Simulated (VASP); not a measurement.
# SiB5 (P6/mmm) in VASP: notebook

Runs on SiB5. Level: PBE. Tasks: relaxation of cell and atoms.

Program: VASP 6.6.1. These are calculated values, not measurements. Logs are shortened: lines on timing, memory, paths and dates and some standing lists are left out, and cuts for length are marked.

## Step 1: The cell of the first run

It takes space group P6/mmm (No. 191, hexagonal). Conventional cell: a = 4.323 Å, b = 4.323 Å, c = 3.583 Å, α = 90.00°, β = 90.00°, γ = 120.00°. Si (site symmetry 6/mmm) has 18 B at 2.50 to 2.81 Å within 3.3 Å. Within 2.9 Å of B (site symmetry mmm) lie 8 B at 2.16 to 2.18 Å and 4 Si at 2.81 Å. Within 2.9 Å of B (site symmetry -6m2) lie 9 B at 2.18 to 2.50 Å and 3 Si at 2.50 Å.

The cell was generated, and may not be a known phase.

## Step 2: Relaxation of cell and atoms, PBE

INCAR

```
SYSTEM = SiB5
PREC = Accurate
ENCUT = 500
EDIFF = 1E-7
ISMEAR = 0
SIGMA = 0.2
LREAL = .False.
LASPH = .True.
NELM = 120
ALGO = Normal
ISIF = 3
LWAVE = .False.
LCHARG = .False.
GGA = PE
IBRION = 2
NSW = 36
EDIFFG = -0.08
GGA_COMPAT = .False.
NELMIN = 4
```

KPOINTS

```
Automatic mesh
0
Gamma
  4 4 5
  0 0 0
```

POSCAR

```
SiB5
1.0
    4.3228375800      0.0000000000      0.0000000000
   -2.1614187900      3.7436871600      0.0000000000
    0.0000000000      0.0000000000      3.5827014100
Si B
1 5
Direct
    0.0000000000      0.0000000000      0.0000000000
    0.5000000000      0.0000000000      0.5000000000
    0.5000000000      0.5000000000      0.5000000000
    0.0000000000      0.5000000000      0.5000000000
    0.3333333300      0.6666666700      0.0000000000
    0.6666666700      0.3333333300      0.0000000000
```

Potentials or basis: VASP PAW PBE potentials, release 64 (Si, B).

Command:

```sh
$ cat potpaw_PBE.64/Si/POTCAR potpaw_PBE.64/B/POTCAR > POTCAR
$ mpirun -np 1 vasp_std > vasp.out
```

OUTCAR:

```text
SYSTEM = SiB5
   PREC = Accurate
   ENCUT = 500
   EDIFF = 1E-7
   ISMEAR = 0
   LREAL = .False.
   LASPH = .True.
   NELM = 120
   ISIF = 3
   GGA = PE
   IBRION = 2
   NSW = 36
   EDIFFG = -0.08
   NELMIN = 4

 ion  position               nearest neighbor table
   1  0.000  0.000  0.000-   5 2.50   6 2.50   5 2.50   6 2.50   6 2.50   5 2.50
   2  0.500  0.000  0.500-   3 2.16   4 2.16   3 2.16   4 2.16
   3  0.500  0.500  0.500-   2 2.16   2 2.16   4 2.16   4 2.16
   4  0.000  0.500  0.500-   2 2.16   2 2.16   3 2.16   3 2.16
   5  0.333  0.667  0.000-   1 2.50   1 2.50   1 2.50
   6  0.667  0.333  0.000-   1 2.50   1 2.50   1 2.50

  LATTYP: Found a hexagonal cell.
 ALAT       =     4.3228375800
 C/A-ratio  =     0.8287846452

  Lattice vectors:

 A1 = (   4.3228375800,   0.0000000000,   0.0000000000)
 A2 = (  -2.1614187900,   3.7436871600,   0.0000000000)
 A3 = (   0.0000000000,   0.0000000000,   3.5827014100)

Analysis of symmetry for initial positions (statically):
=====================================================================
 Subroutine PRICEL returns:
 Original cell was already a primitive cell.

 Routine SETGRP: Setting up the symmetry group for a
 hexagonal supercell.

 Subroutine GETGRP returns: Found 24 space group operations
 (whereof 24 operations were pure point group operations)
 out of a pool of 24 trial point group operations.

The static configuration has the point symmetry D_6h.

Analysis of symmetry for dynamics (positions and initial velocities):
=====================================================================
 Subroutine PRICEL returns:
 Original cell was already a primitive cell.

 Routine SETGRP: Setting up the symmetry group for a
 hexagonal supercell.

 Subroutine GETGRP returns: Found 24 space group operations
 (whereof 24 operations were pure point group operations)
 out of a pool of 24 trial point group operations.

The dynamic configuration has the point symmetry D_6h.

 Subroutine INISYM returns: Found 24 space group operations
 (whereof 24 operations are pure point group operations),
 and found     1 'primitive' translations

----------------------------------------------------------------------------------------

                                     Primitive cell

  volume of cell :      57.9801

  direct lattice vectors                    reciprocal lattice vectors
     4.322837580  0.000000000  0.000000000     0.231329533  0.133558168  0.000000000
    -2.161418790  3.743687160  0.000000000     0.000000000  0.267116337  0.000000000
     0.000000000  0.000000000  3.582701410     0.000000000  0.000000000  0.279118990

  length of vectors
     4.322837580  4.322837579  3.582701410     0.267116337  0.267116337  0.279118990

  position of ions in fractional coordinates (direct lattice)
     0.000000000  0.000000000  0.000000000
     0.500000000  0.000000000  0.500000000
     0.500000000  0.500000000  0.500000000
     0.000000000  0.500000000  0.500000000
     0.333333330  0.666666670  0.000000000
     0.666666670  0.333333330  0.000000000

  ion indices of the primitive-cell ions
   primitive index   ion index
                 1           1
                 2           2
                 3           3
                 4           4
                 5           5
                 6           6

----------------------------------------------------------------------------------------

 KPOINTS: Automatic mesh

Automatic generation of k-mesh.
 Grid dimensions read from file:
 generate k-points for:    4    4    5

 Generating k-lattice:

  Cartesian coordinates                     Fractional coordinates (reciprocal lattice)
     0.057832383  0.033389542  0.000000000     0.250000000  0.000000000  0.000000000
     0.000000000  0.066779084  0.000000000     0.000000000  0.250000000  0.000000000
     0.000000000  0.000000000  0.055823798     0.000000000  0.000000000  0.200000000

  Length of vectors
     0.066779084  0.066779084  0.055823798

  Shift w.r.t. Gamma in fractional coordinates (k-lattice)
     0.000000000  0.000000000  0.000000000

 Subroutine IBZKPT returns following result:
 ===========================================

 Found     12 irreducible k-points:

 Following reciprocal coordinates:
            Coordinates               Weight
  0.000000  0.000000  0.000000      1.000000
  0.250000  0.000000  0.000000      6.000000
  0.500000  0.000000  0.000000      3.000000
  0.250000  0.250000  0.000000      6.000000
  0.000000  0.000000  0.200000      2.000000
  0.250000  0.000000  0.200000     12.000000
  0.500000  0.000000  0.200000      6.000000
  0.250000  0.250000  0.200000     12.000000
  0.000000  0.000000  0.400000      2.000000
  0.250000  0.000000  0.400000     12.000000
  0.500000  0.000000  0.400000      6.000000
  0.250000  0.250000  0.400000     12.000000
   k-points           NKPTS =     12   k-points in BZ     NKDIM =     12   number of bands    NBANDS=     13
   number of dos      NEDOS =    301   number of ions     NIONS =      6
   total plane-waves  NPLWV =  28672
   dimension x,y,z NGX =    32 NGY =   32 NGZ =   28
   dimension x,y,z NGXF=    64 NGYF=   64 NGZF=   56
   ions per type =               1   5
   NGX,Y,Z   is equivalent  to a cutoff of  12.31, 12.31, 12.99 a.u.
   NGXF,Y,Z  is equivalent  to a cutoff of  24.61, 24.61, 25.99 a.u.
 SYSTEM =  SiB5
   PREC   = accura    normal or accurate (medium, high low for compatibility)
   ISTART =      0    job   : 0-new  1-cont  2-samecut
   ICHARG =      2    charge: 1-file 2-atom 10-const
   ISPIN  =      1    spin polarized calculation?
   LNONCOLLINEAR =      F non collinear calculations
   LSORBIT =      F    spin-orbit coupling
   LASPH  =      T    aspherical Exc in radial PAW
   ENCUT  =  500.0 eV  36.75 Ry    6.06 a.u.   7.88  7.88  6.53*2*pi/ulx,y,z
   NELM   =    120;   NELMIN=  4; NELMDL= -5     # of ELM steps
   EDIFF  = 0.1E-06   stopping-criterion for ELM
   LREAL  =      F    real-space projection
   EDIFFG = -.8E-01   stopping-criterion for IOM
   NSW    =     36    number of steps for IOM
   IBRION =      2    ionic relax: 0-MD 1-quasi-New 2-CG
   NFREE  =      1    steps in history (QN), initial steepest desc. (CG)
   ISIF   =      3    stress and relaxation
   ISYM   =      2    0-nonsym 1-usesym 2-fastsym
   POTIM  = 0.5000    time-step for ionic-motion
   TEBEG  =    0.0;   TEEND  =   0.0 temperature during run
   PSTRESS=    0.0 pullay stress
   NELECT =      19.0000    total number of electrons
   NUPDOWN=      -1.0000    fix difference up-down
   EMIN   =  10.00;   EMAX   =-10.00  energy-range for DOS
   EFERMI =   0.00;   METHOD = LEGACY
   ISMEAR =     0;   SIGMA  =   0.20  broadening in eV -4-tet -1-fermi 0-gaus
   EFERMI_NEDOS =   21; number of points for ismear=-14 and -15
   IALGO  =     38    algorithm
   IMIX   =      4    mixing-type and parameters
     AMIX     =   0.40;   BMIX     =  1.00
     AMIX_MAG =   1.60;   BMIX_MAG =  1.00
  volume/ion in A,a.u.               =       9.66        65.21
  Fermi-wavevector in a.u.,A,eV,Ry     =   1.128668  2.132874 17.332355  1.273892
  Thomas-Fermi vector in A             =   2.265359
   LORBIT       =      0    0 simple, 1 ext, 2 COOP (PROOUT), +10 PAW based schemes
   GGA     = PE    functional components
   LHFCALC =     F    Hartree Fock is set to
   AEXX    =    0.0000 exact exchange contribution
   IVDW    =     0    specifies the selected vdW correction
   LEPSILON=     F    determine dielectric tensor
   LRPA    =     F    only Hartree local field effects (RPA)
 conjugate gradient relaxation of ions
 non-spin polarized calculation
 Gauss-broadening in eV      SIGMA  =   0.20
  energy-cutoff  :      500.00
  volume of cell :       57.98
 maximum number of plane-waves:      1480
 NGX is ok and might be reduce to    32
   NGX = 15   NGY = 15   NGZ = 13

--------------------------------------- Ionic step        1  -------------------------------------------

 number of electron      19.0000000 magnetization

 Free energy of the ion-electron system (eV)
  ---------------------------------------------------
  ext. energy  EPLUGINS =         0.00000000
  ---------------------------------------------------
  free energy    TOTEN  =       -29.06631988 eV

  energy without entropy =      -29.02836092  energy(sigma->0) =      -29.04734040

------------------------ aborting loop because EDIFF is reached ----------------------------------------

  FORCE on cell =-STRESS in cart. coord.  units (eV):
  Direction    XX          YY          ZZ          XY          YZ          ZX
  --------------------------------------------------------------------------------------
  -------------------------------------------------------------------------------------
  Total       -9.1965416     -9.1965416    -10.9931269     -0.0000000     -0.0000000      0.0000000
  in kB     -254.1300612   -254.1300611   -303.7754966     -0.0000000     -0.0000000      0.0000000
  external PRESSURE =    -270.6785397 kB  Pullay stress =       0.0000000 kB
[... 101 lines left out ...]
  FREE ENERGIE OF THE ION-ELECTRON SYSTEM (eV)
  ---------------------------------------------------
  free  energy   TOTEN  =       -30.5542371806 eV

  energy  without entropy=      -30.5221153788  energy(sigma->0) =      -30.53817628

[... ionic steps 4 to 14 ...]

--------------------------------------- Ionic step       15  -------------------------------------------

 number of electron      19.0000000 magnetization

------------------------ aborting loop because EDIFF is reached ----------------------------------------
[... 35 lines left out ...]
--------------------------------------- Ionic step       16  -------------------------------------------

 number of electron      19.0000000 magnetization

 E-fermi :  10.0054     XC(G=0): -12.4063

 val. band max:        9.8853303224   @ k =   0.2500   0.2500   0.4000
 cond. band min:      10.0382186511   @ k =   0.2500   0.0000   0.4000
 fundamental gap:      0.1528883287
 Fermi energy:        10.0054338124

 k-point     1 :       0.0000    0.0000    0.0000
  band No.  band energies     occupation
      1      -7.4216      2.00000
      2      -0.7113      2.00000
      3       1.5173      2.00000
      4       1.5173      2.00000
      5       2.0797      2.00000
      6       2.0797      2.00000
      7       3.7424      2.00000
      8       5.7287      2.00000
      9      12.9707      0.00000
     10      13.5673      0.00000
     11      14.1892      0.00000
     12      14.1892      0.00000
     13      14.8556      0.00000
[... 213 lines left out ...]
--------------------------------------- Ionic step       17  -------------------------------------------

 number of electron      19.0000000 magnetization

 Free energy of the ion-electron system (eV)
  ---------------------------------------------------
  ext. energy  EPLUGINS =         0.00000000
  ---------------------------------------------------
  free energy    TOTEN  =       -31.61998466 eV

  energy without entropy =      -31.58698779  energy(sigma->0) =      -31.60348623

 E-fermi :   9.3648     XC(G=0): -12.1848

 val. band max:        9.2272407263   @ k =   0.2500   0.2500   0.4000
 cond. band min:       9.4006698156   @ k =   0.2500   0.0000   0.4000
 fundamental gap:      0.1734290893
 Fermi energy:         9.3648060416

 k-point     1 :       0.0000    0.0000    0.0000
  band No.  band energies     occupation
      1      -7.4997      2.00000
      2      -0.9734      2.00000
      3       1.1792      2.00000
      4       1.1792      2.00000
      5       1.8379      2.00000
      6       1.8379      2.00000
      7       3.1466      2.00000
      8       5.2265      2.00000
      9      12.2070      0.00000
     10      12.6784      0.00000
     11      13.3721      0.00000
     12      13.3721      0.00000
     13      14.0529      0.00000
[... 207 lines left out ...]
  FREE ENERGIE OF THE ION-ELECTRON SYSTEM (eV)
  ---------------------------------------------------
  free  energy   TOTEN  =       -31.6199846616 eV

  energy  without entropy=      -31.5869877943  energy(sigma->0) =      -31.60348623

 reached required accuracy - stopping structural energy minimisation
```

It took 2.1 min on 1 thread of Intel Xeon 8481C, shared host; peak memory 0.17 GiB.

What came out:

| Quantity | Value |
| --- | --- |
| Free energy | -31.6200 eV |
| Relaxed volume | 7.74 Å³/atom |
| Relaxed cell | a = 4.396 Å, b = 4.396 Å, c = 2.776 Å, α = 90.00°, β = 90.00°, γ = 120.00° |
| Space group after relaxing (to 0.1 Å) | P6/mmm (No. 191) |
| Energy gained by relaxing | 425.6 meV/atom |
| Ionic steps | 17 |
| Pressure after relaxing | 0.4 GPa |

The path:
```csv
step,energy change (eV),largest force (eV/Å),pressure (GPa),volume (Å³)
1,0.0000,0.0000,-27.07,57.98
2,-1.4667,0.0000,-4.40,45.33
3,-1.4879,0.0000,0.89,43.99
4,-1.6315,0.0000,2.91,43.67
5,-1.7828,0.0000,7.64,43.24
6,-2.1987,0.0000,17.60,42.22
7,-0.7086,0.0000,51.65,39.46
8,-2.2159,0.0000,20.50,41.93
9,-2.2014,0.0000,23.53,41.65
10,-2.2136,0.0000,22.01,41.78
11,-2.2397,0.0000,21.70,41.92
12,-2.2974,0.0000,21.08,42.34
13,-2.1556,0.0000,20.56,43.10
14,-2.3007,0.0000,20.89,42.47
15,-2.3496,0.0000,18.50,42.85
16,-2.4634,0.0000,11.82,44.03
17,-2.5537,0.0000,0.39,46.46
```

Final structure:
```
CELL_PARAMETERS angstrom
4.39598 0.00000 0.00000
-2.19799 3.80703 0.00000
0.00000 0.00000 2.77593
ATOMIC_POSITIONS crystal
Si 0.00000 0.00000 0.00000
B 0.50000 0.00000 0.50000
B 0.50000 0.50000 0.50000
B 0.00000 0.50000 0.50000
B 0.33333 0.66667 0.00000
B 0.66667 0.33333 0.00000
```

Caveat: the k points lie up to 0.45 Å⁻¹ apart in the final cell; the volume moved by over 15 % at a fixed basis, so the end points are rough; the highest band isn't always empty, so the run may have too few bands.

## Step 3: Relaxation of cell and atoms, PBE

This run uses another cell than the first one, of 8.50 Å³/atom.

INCAR

```
SYSTEM = SiB5
ALGO = Normal ; EDIFF = 1E-7
EDIFFG = -0.08 ; ENCUT = 500
GGA = PE ; GGA_COMPAT = .False.
IBRION = 2 ; ISIF = 3
ISMEAR = 0 ; LASPH = .True.
LCHARG = .False. ; LREAL = .False.
LWAVE = .False. ; NELM = 120
NELMIN = 4 ; NSW = 36
PREC = Accurate ; SIGMA = 0.2
```

KPOINTS

```
k-points
0
Gamma
  5 5 4
  0 0 0
```

Changes to POSCAR since step 2:

```diff
@@ -2,5 +2,5 @@
 1.0
-    4.3228375800      0.0000000000      0.0000000000
-   -2.1614187900      3.7436871600      0.0000000000
-    0.0000000000      0.0000000000      3.5827014100
+    4.0000000000      0.0000000000      0.0000000000
+   -2.0000000000      3.4641016200      0.0000000000
+    0.0000000000      0.0000000000      3.6800000000
 Si B
```

Potentials or basis: VASP PAW PBE potentials, release 64 (Si, B).

Command:

```sh
$ cat potpaw_PBE.64/Si/POTCAR potpaw_PBE.64/B/POTCAR > POTCAR
$ mpirun -np 1 vasp_std > vasp.out
```

Run time: 62 s. Hardware: 1 thread of Intel Xeon 8481C, shared host; peak memory 0.16 GiB.

The run converged. Its results:

```yaml
Free_energy: -31.8113 eV
Relaxed_volume: 8.53 Å³/atom
Relaxed_cell: a = 3.523 Å, b = 3.523 Å, c = 4.760 Å, α = 90.00°, β = 90.00°, γ = 120.00°
Space_group_after_relaxing_to_0.1_Å: P6/mmm (No. 191)
Energy_gained_by_relaxing: 302.2 meV/atom
Ionic_steps: 8
Pressure_after_relaxing: -0.5 GPa
Band_gap_on_the_k_mesh: zero (an odd number of electrons rules out a gap without spin polarisation)
```

Stress tensor (GPa, compression positive):
```
-1.17  0.00  0.00
 0.00 -1.17  0.00
 0.00  0.00  0.93
```

The path:
```csv
step,energy change (eV),largest force (eV/Å),pressure (GPa),volume (Å³)
1,0.0000,0.0000,-18.64,50.99
2,-0.9268,0.0000,5.40,43.93
3,-0.9387,0.0000,8.79,43.31
4,-1.3713,0.0000,9.59,44.05
5,-1.4479,0.0000,20.20,44.96
6,-1.7456,0.0000,7.76,48.35
7,-1.8130,0.0000,-0.80,51.30
8,-1.8129,0.0000,-0.47,51.17
```

Final structure:
```yaml
crystal:
  lattice:
    - [3.52328, 0.00000, 0.00000]
    - [-1.76164, 3.05125, 0.00000]
    - [0.00000, 0.00000, 4.76008]
  atoms:
    - { symbol: Si, position: [0.00000, 0.00000, 0.00000] }
    - { symbol: B, position: [0.50000, 0.00000, 0.50000] }
    - { symbol: B, position: [0.50000, 0.50000, 0.50000] }
    - { symbol: B, position: [0.00000, 0.50000, 0.50000] }
    - { symbol: B, position: [0.33333, 0.66667, 0.00000] }
    - { symbol: B, position: [0.66667, 0.33333, 0.00000] }
```

Levels at points of the mesh, in eV from the Fermi level:
```
           k point  band 8  band 9  band 10  band 11  band 12  band 13
(0.00, 0.00, 0.00)   -3.29   -0.54    -0.54     2.29     2.31     3.89
(0.00, 0.00, 0.50)   -2.55   -2.55    -1.77    -1.77     1.41     2.64
```

Caveat: the k points lie up to 0.41 Å⁻¹ apart in the final cell, too coarse for converged energies and pressures of a metal; a cell axis changed by over 15 % at a fixed basis, so the end point is rough; an odd number of electrons without spin polarisation forces a metal; a magnetic or distorted state may lie lower.

The gap in the log of VASP goes by the Fermi energy; the results here count the filled bands.

Checking the settings:

The output of one of the VASP runs behind these results (SiB5, PBE, 4×4×5 mesh) holds a warning:

```
Your highest band is occupied at some k-points! Unless you are
performing a calculation for an insulator or semiconductor, without
unoccupied bands, you have included TOO FEW BANDS!! Please increase
the parameter NBANDS in file INCAR to ensure that the highest band
is unoccupied at all k-points. It is always recommended to include
a few unoccupied bands to accelerate the convergence of
molecular-dynamics runs (even for insulators or semiconductors),
since the presence of unoccupied bands improves wavefunction
prediction and helps to suppress 'band-crossings'.
```

With 13 bands the highest one wasn't always empty. A run without an empty band can't tell whether further states should be occupied, and if they should, its results are off.

The run was repeated with this line in the INCAR, and nothing else changed:

```
NBANDS = 19
```

The warning no longer appears.

|  | first run | second run |
| --- | --- | --- |
| energy per atom, σ → 0 (eV) | -5.2672 | -5.2705 |
| relaxed volume per atom (Å³) | 7.74 | 7.76 |
| relaxed length of the first cell vector (Å) | 4.396 | 4.396 |
| relaxed length of the third cell vector (Å) | 2.776 | 2.782 |

With the change the energy per atom falls by 0.0033 eV. As far as this setting goes, the second run's values are the better ones. But the second run ends far from its input cell, whose plane waves it kept, so it should be relaxed again from there. The other settings and the input cell are as before, and weren't tested.

Both runs used VASP 6.6.1, the later one in a build with local bug fixes that don't change this comparison. The second took 68 s on one core of an Intel Xeon 6975P-C, on a shared host.
